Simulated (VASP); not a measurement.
# Mn (P6_3/mmc) in VASP: further runs

Runs on Mn. Level: LDA. Tasks: relaxation of cell and atoms, single point.

Program: VASP 6.6.1. These are calculated values, not measurements. Logs are shortened: lines on timing, memory, paths and dates and some standing lists are left out, and cuts for length are marked.

**1. The cell of the first run**

It takes space group P6_3/mmc (No. 194, hexagonal). The conventional cell has a = 2.453 Å, b = 2.453 Å, c = 8.128 Å, α = 90.00°, β = 90.00°, γ = 120.00°. Mn (site symmetry 3m) has 10 Mn at 1.91 to 2.58 Å within 2.6 Å.

This isn't the form of Mn at room conditions, which is a 58-atom cubic cell.

**2. Relaxation of cell and atoms, LDA**

Input file INCAR:

```
PREC = Accurate
ENCUT = 600
EDIFF = 1E-7
ISMEAR = 0
SIGMA = 0.1
LREAL = F
LASPH = T
NELM = 80
ALGO = Fast
ISIF = 3
LWAVE = F
LCHARG = F
IBRION = 2
NSW = 80
EDIFFG = -0.01
```

Input file KPOINTS:

```
Automatic mesh
0
Gamma
  18 18 6
```

Input file POSCAR:

```
Mn
1.0
    2.4528838612      0.0000000000      0.0000000000
   -1.2264419306      2.1242597363      0.0000000000
    0.0000000000      0.0000000000      8.1276052952
Mn
4
Direct
    0.3333333333      0.6666666667      0.1327693778
    0.6666666667      0.3333333333      0.6327693778
    0.3333333333      0.6666666667      0.3672306222
    0.6666666667      0.3333333333      0.8672306222
```

Potentials or basis: VASP PAW LDA potentials, release 64 (Mn_pv).

Command:

```
cat potpaw_LDA.64/Mn_pv/POTCAR > POTCAR
mpirun -np 1 vasp_std > vasp.out
```

OUTCAR:

```text
PREC = Accurate
   ENCUT = 600
   EDIFF = 1E-7
   ISMEAR = 0
   LREAL = F
   LASPH = T
   NELM = 80
   ISIF = 3
   IBRION = 2
   NSW = 80
   EDIFFG = -0.01

 ion  position               nearest neighbor table
   1  0.333  0.667  0.133-   3 1.91   4 2.58   4 2.58   4 2.58   3 3.11   3 3.11   3 3.11   3 3.11
                             3 3.11   3 3.11
   2  0.667  0.333  0.633-   4 1.91   3 2.58   3 2.58   3 2.58   4 3.11   4 3.11   4 3.11   4 3.11
                             4 3.11   4 3.11
   3  0.333  0.667  0.367-   1 1.91   2 2.58   2 2.58   2 2.58   1 3.11   1 3.11   1 3.11   1 3.11
                             1 3.11   1 3.11
   4  0.667  0.333  0.867-   2 1.91   1 2.58   1 2.58   1 2.58   2 3.11   2 3.11   2 3.11   2 3.11
                             2 3.11   2 3.11

  LATTYP: Found a hexagonal cell.
 ALAT       =     2.4528838612
 C/A-ratio  =     3.3134896534

  Lattice vectors:

 A1 = (   2.4528838612,   0.0000000000,   0.0000000000)
 A2 = (  -1.2264419306,   2.1242597363,   0.0000000000)
 A3 = (   0.0000000000,   0.0000000000,   8.1276052952)

Analysis of symmetry for initial positions (statically):
=====================================================================
 Subroutine PRICEL returns:
 Original cell was already a primitive cell.

 Routine SETGRP: Setting up the symmetry group for a
 hexagonal supercell.

 Subroutine GETGRP returns: Found 24 space group operations
 (whereof 12 operations were pure point group operations)
 out of a pool of 24 trial point group operations.

The static configuration has the point symmetry D_3d.
 The point group associated with its full space group is D_6h.

Analysis of symmetry for dynamics (positions and initial velocities):
=====================================================================
 Subroutine PRICEL returns:
 Original cell was already a primitive cell.

 Routine SETGRP: Setting up the symmetry group for a
 hexagonal supercell.

 Subroutine GETGRP returns: Found 24 space group operations
 (whereof 12 operations were pure point group operations)
 out of a pool of 24 trial point group operations.

The dynamic configuration has the point symmetry D_3d.
 The point group associated with its full space group is D_6h.

 Subroutine INISYM returns: Found 24 space group operations
 (whereof 12 operations are pure point group operations),
 and found     1 'primitive' translations

[... 120 lines left out ...]
  Fermi-wavevector in a.u.,A,eV,Ry     =   1.753047  3.312778 41.813064  3.073174
  Thomas-Fermi vector in A             =   2.823259
   LORBIT       =      0    0 simple, 1 ext, 2 COOP (PROOUT), +10 PAW based schemes
   GGA     = CA    functional components
   LHFCALC =     F    Hartree Fock is set to
   AEXX    =    0.0000 exact exchange contribution
   IVDW    =     0    specifies the selected vdW correction
   LEPSILON=     F    determine dielectric tensor
   LRPA    =     F    only Hartree local field effects (RPA)
 conjugate gradient relaxation of ions
 non-spin polarized calculation
 RMM-DIIS sequential band-by-band and
 Gauss-broadening in eV      SIGMA  =   0.10
  energy-cutoff  :      600.00
  volume of cell :       42.35
 maximum number of plane-waves:      1455
 NGX is ok and might be reduce to    20
   NGX =  9   NGY =  9   NGZ = 33

--------------------------------------- Ionic step        1  -------------------------------------------

 number of electron      52.0000000 magnetization

 Free energy of the ion-electron system (eV)
  ---------------------------------------------------
  ext. energy  EPLUGINS =         0.00000000
  ---------------------------------------------------
  free energy    TOTEN  =       -39.07841784 eV

  energy without entropy =      -39.05618788  energy(sigma->0) =      -39.06730286

------------------------ aborting loop because EDIFF is reached ----------------------------------------

  FORCE on cell =-STRESS in cart. coord.  units (eV):
  Direction    XX          YY          ZZ          XY          YZ          ZX
  --------------------------------------------------------------------------------------
  -------------------------------------------------------------------------------------
  Total       -0.0583993     -0.0583993      2.8931555     -0.0000000      0.0000000      0.0000000
  in kB       -2.2093818     -2.2093818    109.4548842     -0.0000000      0.0000000      0.0000000
  external PRESSURE =      35.0120402 kB  Pullay stress =       0.0000000 kB
[... 95 lines left out ...]
  FREE ENERGIE OF THE ION-ELECTRON SYSTEM (eV)
  ---------------------------------------------------
  free  energy   TOTEN  =       -39.1112941487 eV

  energy  without entropy=      -39.0870049437  energy(sigma->0) =      -39.09914955

[... ionic steps 4 to 8 ...]

--------------------------------------- Ionic step        9  -------------------------------------------

 number of electron      51.9999995 magnetization

------------------------ aborting loop because EDIFF is reached ----------------------------------------
[... 71 lines left out ...]
--------------------------------------- Ionic step       11  -------------------------------------------

 number of electron      51.9999995 magnetization

 Free energy of the ion-electron system (eV)
  ---------------------------------------------------
  ext. energy  EPLUGINS =         0.00000000
  ---------------------------------------------------
  free energy    TOTEN  =       -39.11676594 eV

  energy without entropy =      -39.09205023  energy(sigma->0) =      -39.10440809

 E-fermi :  10.6956     XC(G=0): -14.3978

 val. band max:       10.6907260567   @ k =   0.1111   0.0556   0.0000
 cond. band min:      10.6963503467   @ k =   0.1667   0.0000   0.1667
 fundamental gap:      0.0056242900
 Fermi energy:        10.6956353473

 k-point     1 :       0.0000    0.0000    0.0000
  band No.  band energies     occupation
      1     -37.9669      2.00000
      2     -37.6707      2.00000
      3     -36.6199      2.00000
      4     -36.6199      2.00000
      5     -36.5870      2.00000
      6     -36.5870      2.00000
[... 805 lines left out ...]
     30      12.5344      0.00000
     31      13.1156      0.00000

 [... further k-points ...]

------------------------ aborting loop because EDIFF is reached ----------------------------------------

  FORCE on cell =-STRESS in cart. coord.  units (eV):
  Direction    XX          YY          ZZ          XY          YZ          ZX
  --------------------------------------------------------------------------------------
  -------------------------------------------------------------------------------------
  Total        0.0229730      0.0229730      0.0027099      0.0000000     -0.0000000      0.0000000
  in kB        0.8701074      0.8701074      0.1026386      0.0000000     -0.0000000      0.0000000
  external PRESSURE =       0.6142845 kB  Pullay stress =       0.0000000 kB
[... 19 lines left out ...]
  FREE ENERGIE OF THE ION-ELECTRON SYSTEM (eV)
  ---------------------------------------------------
  free  energy   TOTEN  =       -39.1167659448 eV

  energy  without entropy=      -39.0920502295  energy(sigma->0) =      -39.10440809

 reached required accuracy - stopping structural energy minimisation
```

CONTCAR:

```text
Mn
   1.00000000000000
     2.4453416833263235   -0.0000000000000000    0.0000000000000000
    -1.2226708416631618    2.1177280186618326   -0.0000000000000000
     0.0000000000000000   -0.0000000000000000    8.1685592392994657
  Mn
     4
Direct
     0.3333333332999970    0.6666666667000030    0.1301019422441974
     0.6666666667000030    0.3333333332999970    0.6301019422441975
     0.3333333332999970    0.6666666667000030    0.3698980577558025
     0.6666666667000030    0.3333333332999970    0.8698980577558025

  0.00000000E+00  0.00000000E+00  0.00000000E+00
  0.00000000E+00  0.00000000E+00  0.00000000E+00
  0.00000000E+00  0.00000000E+00  0.00000000E+00
  0.00000000E+00  0.00000000E+00  0.00000000E+00
```

Wall time 32 min (1 thread of Intel Xeon 8259CL, shared host); peak memory 0.3 GiB.

Results:

```
Free energy                           : -39.1168 eV
Relaxed volume                        : 10.58 Å³/atom
Relaxed cell                          : a = 2.445 Å, b = 2.445 Å, c = 8.169 Å, α = 90.00°, β = 90.00°, γ = 120.00°
Space group after relaxing (to 0.1 Å) : P6_3/mmc (No. 194)
Energy gained by relaxing             : 9.6 meV/atom
Ionic steps                           : 11
Pressure after relaxing               : 0.1 GPa
```

Forces in eV/Å, atoms in the order of the input:
```
Mn   0.000  0.000  0.002
Mn   0.000  0.000  0.002
Mn   0.000  0.000 -0.002
Mn   0.000  0.000 -0.002
```

Stress tensor (GPa, compression positive):
```
0.09 0.00 0.00
0.00 0.09 0.00
0.00 0.00 0.01
```

Step by step:
```tsv
step	energy change (eV)	largest force (eV/Å)	pressure (GPa)	volume (Å³)
1	0.0000	0.8038	3.50	42.35
2	0.0797	0.5179	-11.48	43.77
3	-0.0329	0.0827	-2.48	42.80
4	-0.0331	0.1178	-2.10	42.77
5	-0.0331	0.1276	-2.03	42.76
6	-0.0369	0.0623	1.52	42.12
7	-0.0374	0.0790	0.55	42.29
8	-0.0383	0.0236	-0.23	42.33
9	-0.0383	0.0100	-0.16	42.33
10	-0.0383	0.0047	0.25	42.28
11	-0.0383	0.0024	0.06	42.30
```

Final structure:
```cif
data_structure
_symmetry_space_group_name_H-M 'P 1'
_symmetry_Int_Tables_number 1
_cell_length_a 2.4453
_cell_length_b 2.4453
_cell_length_c 8.1686
_cell_angle_alpha 90.000
_cell_angle_beta 90.000
_cell_angle_gamma 120.000
_cell_volume 42.30
loop_
_atom_site_label
_atom_site_type_symbol
_atom_site_fract_x
_atom_site_fract_y
_atom_site_fract_z
_atom_site_occupancy
Mn1 Mn 0.33333 0.66667 0.13010 1
Mn2 Mn 0.66667 0.33333 0.63010 1
Mn3 Mn 0.33333 0.66667 0.36990 1
Mn4 Mn 0.66667 0.33333 0.86990 1
```

Levels at points of the mesh, in eV from the Fermi level:
| k point | band 24 | band 25 | band 26 | band 27 | band 28 | band 29 |
| --- | --- | --- | --- | --- | --- | --- |
| (0.00, 0.00, 0.00) | -0.70 | -0.70 | -0.53 | -0.53 | -0.53 | -0.53 |
| (0.50, 0.00, 0.00) | -0.58 | 0.54 | 0.75 | 1.79 | 1.85 | 1.98 |
| (0.00, 0.00, 0.50) | -0.79 | -0.79 | -0.79 | -0.49 | -0.49 | -0.20 |
| (0.50, 0.00, 0.50) | -0.76 | 0.66 | 0.66 | 1.40 | 1.40 | 1.82 |

Caveat: the highest band isn't always empty, so the run may have too few bands; atoms lie so close that the PAW spheres overlap strongly, which falsifies energies and pressures; the run has no spin polarisation.

**3. Single point, LDA**

Input file INCAR:

```
PREC = Accurate
ENCUT = 680
EDIFF = 1E-6
ISMEAR = 0
SIGMA = 0.1
LREAL = False
LASPH = True
NELM = 120
ALGO = Normal
ISIF = 2
LWAVE = False
LCHARG = False
NBANDS = 38
GGA_COMPAT = False
```

Input file KPOINTS:

```
regular mesh
0
Gamma
  18 18 6
```

Input file POSCAR:

```
Mn
1.0
    2.4518338990      0.0000000000      0.0000000000
   -1.2259169495      2.1233504424      0.0000000000
    0.0000000000      0.0000000000      8.1279260588
Mn
4
Direct
    0.3333333333      0.6666666667      0.1327885981
    0.6666666667      0.3333333333      0.6327885981
    0.3333333333      0.6666666667      0.3672114019
    0.6666666667      0.3333333333      0.8672114019
```

Potentials or basis: VASP PAW LDA potentials, release 64 (Mn_sv).

Command:

```
cat potpaw_LDA.64/Mn_sv/POTCAR > POTCAR
mpirun -np 1 vasp_std > vasp.out
```

OUTCAR:

```text
PREC = Accurate
   ENCUT = 680
   EDIFF = 1E-6
   ISMEAR = 0
   LREAL = False
   LASPH = True
   NELM = 120
   ISIF = 2

 ion  position               nearest neighbor table
   1  0.333  0.667  0.133-   3 1.91   4 2.58   4 2.58   4 2.58
   2  0.667  0.333  0.633-   4 1.91   3 2.58   3 2.58   3 2.58
   3  0.333  0.667  0.367-   1 1.91   2 2.58   2 2.58   2 2.58
   4  0.667  0.333  0.867-   2 1.91   1 2.58   1 2.58   1 2.58

  LATTYP: Found a hexagonal cell.
[... 1184 lines left out ...]

  FORCE on cell =-STRESS in cart. coord.  units (eV):
  Direction    XX          YY          ZZ          XY          YZ          ZX
  --------------------------------------------------------------------------------------
  -------------------------------------------------------------------------------------
  Total       -0.1850293     -0.1850293      0.4117367      0.0000000      0.0000000      0.0000000
  in kB       -7.0058157     -7.0058157     15.5896987      0.0000000      0.0000000      0.0000000
  external PRESSURE =       0.5260224 kB  Pullay stress =       0.0000000 kB

 VOLUME and BASIS-vectors are now :
 -----------------------------------------------------------------------------
  energy-cutoff  :      680.00
  volume of cell :       42.31
      direct lattice vectors                 reciprocal lattice vectors
     2.451833899  0.000000000  0.000000000     0.407857971  0.235476910  0.000000000
    -1.225916949  2.123350442  0.000000000     0.000000000  0.470953819  0.000000000
     0.000000000  0.000000000  8.127926059     0.000000000  0.000000000  0.123032615

 POSITION                                       TOTAL-FORCE (eV/Angst)
 -----------------------------------------------------------------------------------
     -0.00000      1.41557      1.07930         0.000000      0.000000     -0.183439
      1.22592      0.70778      5.14326         0.000000     -0.000000     -0.183439
     -0.00000      1.41557      2.98467        -0.000000     -0.000000      0.183439
      1.22592      0.70778      7.04863         0.000000     -0.000000      0.183439
 -----------------------------------------------------------------------------------
    total drift:                               -0.000001      0.000001     -0.000000

  FREE ENERGIE OF THE ION-ELECTRON SYSTEM (eV)
  ---------------------------------------------------
  free  energy   TOTEN  =       -39.4701166714 eV

  energy  without entropy=      -39.4480854057  energy(sigma->0) =      -39.45910104
```

OSZICAR:

```text
N       E                     dE             d eps       ncg     rms          rms(c)
DAV:   1     0.157132260724E+04    0.15713E+04   -0.37880E+04 12268   0.551E+03
DAV:   2     0.153736346069E+03   -0.14176E+04   -0.13957E+04 11356   0.109E+03
DAV:   3    -0.158629043026E+02   -0.16960E+03   -0.15938E+03 13098   0.480E+02
DAV:   4    -0.383280324416E+02   -0.22465E+02   -0.21396E+02 18664   0.161E+02
DAV:   5    -0.434549666856E+02   -0.51269E+01   -0.50859E+01 20476   0.514E+01    0.263E+01
DAV:   6    -0.393371595435E+02    0.41178E+01   -0.40511E+01 16658   0.895E+01    0.595E+00
DAV:   7    -0.394083722877E+02   -0.71213E-01   -0.41831E+00 19152   0.260E+01    0.351E+00
DAV:   8    -0.394594125204E+02   -0.51040E-01   -0.27662E-01 19544   0.466E+00    0.149E+00
DAV:   9    -0.394709117271E+02   -0.11499E-01   -0.54622E-02 19964   0.267E+00    0.206E-01
DAV:  10    -0.394702141359E+02    0.69759E-03   -0.34129E-03 18196   0.659E-01    0.858E-02
DAV:  11    -0.394701072410E+02    0.10689E-03   -0.50334E-04 19930   0.337E-01    0.471E-02
DAV:  12    -0.394701173645E+02   -0.10124E-04   -0.59043E-05 19742   0.106E-01    0.998E-03
DAV:  13    -0.394701166714E+02    0.69311E-06   -0.54359E-06 15150   0.225E-02
   1 F= -.39470117E+02 E0= -.39459101E+02  d E =-.220313E-01
```

stdout:

```text
POSCAR found type information on POSCAR Mn
 POSCAR found :  1 types and       4 ions
 scaLAPACK will be used
 LDA part: xc-table for (Slater(with rela. corr.)+CA(PZ))
 , standard interpolation
 POSCAR, INCAR and KPOINTS ok, starting setup
 FFT: planning ... GRIDC
 FFT: planning ... GRID_SOFT
 FFT: planning ... GRID
 WAVECAR not read
 entering main loop
```

It took 13 min on 1 thread of AMD EPYC 7R43 (Zen 3), shared host; peak memory 0.31 GiB.

What came out:

| Item | Value |
| --- | --- |
| Free energy | -39.4701 eV |
| Pressure | 0.1 GPa |
| Largest force | 0.183 eV/Å |
| Band gap on the k mesh | zero (bands 30 and 31 overlap by 1.88 eV) |

Forces on the atoms (eV/Å):
```
Mn   0.000  0.000 -0.183
Mn   0.000  0.000 -0.183
Mn   0.000  0.000  0.183
Mn   0.000  0.000  0.183
```

Stress tensor (GPa, compression positive):
```
-0.70  0.00  0.00
 0.00 -0.70  0.00
 0.00  0.00  1.56
```

Levels at points of the mesh, in eV from the Fermi level:
```tsv
k point	band 26	band 27	band 28	band 29	band 30	band 31	band 32	band 33	band 34	band 35
(0.00, 0.00, 0.00)	-1.29	-0.69	-0.69	-0.67	-0.60	-0.60	-0.45	-0.45	-0.29	-0.29
(0.50, 0.00, 0.00)	-1.77	-0.80	-0.63	0.67	0.73	1.77	1.83	2.09	2.10	2.20
(0.00, 0.00, 0.50)	-1.27	-0.82	-0.82	-0.82	-0.82	-0.34	-0.34	-0.28	-0.28	-0.28
(0.50, 0.00, 0.50)	-1.40	-0.75	-0.75	0.71	0.71	1.52	1.52	1.81	1.81	2.13
```

Caveat: atoms lie so close that the PAW spheres overlap strongly, which falsifies energies and pressures; the run has no spin polarisation. Spin polarisation is off, so any magnetic state and its effect on volume and gap are missing.

Refining the calculation:

The output of one of the VASP runs behind these results (Mn, LDA, 18×18×6 mesh) holds a warning:

```
Your highest band is occupied at some k-points! Unless you are
performing a calculation for an insulator or semiconductor, without
unoccupied bands, you have included TOO FEW BANDS!! Please increase
the parameter NBANDS in file INCAR to ensure that the highest band
is unoccupied at all k-points. It is always recommended to include
a few unoccupied bands to accelerate the convergence of
molecular-dynamics runs (even for insulators or semiconductors),
since the presence of unoccupied bands improves wavefunction
prediction and helps to suppress 'band-crossings'.
```

With 31 bands the highest one wasn't always empty. A run without an empty band can't tell whether further states should be occupied, and if they should, its results are off.

So the calculation was run again with this line in the INCAR, and nothing else changed:

```
NBANDS = 44
```

The warning no longer appears.

|  | first run | second run |
| --- | --- | --- |
| energy per atom, σ → 0 (eV) | -9.7761 | -9.7762 |
| relaxed volume per atom (Å³) | 10.58 | 10.57 |
| relaxed length of the first cell vector (Å) | 2.445 | 2.445 |
| relaxed length of the third cell vector (Å) | 8.169 | 8.169 |

Here the values hardly move, which could only be known by checking.

Both runs used VASP 6.6.1, the later one in a build with local bug fixes. The second took 14 min on one core of an Intel Xeon 6975P-C, on a shared host.
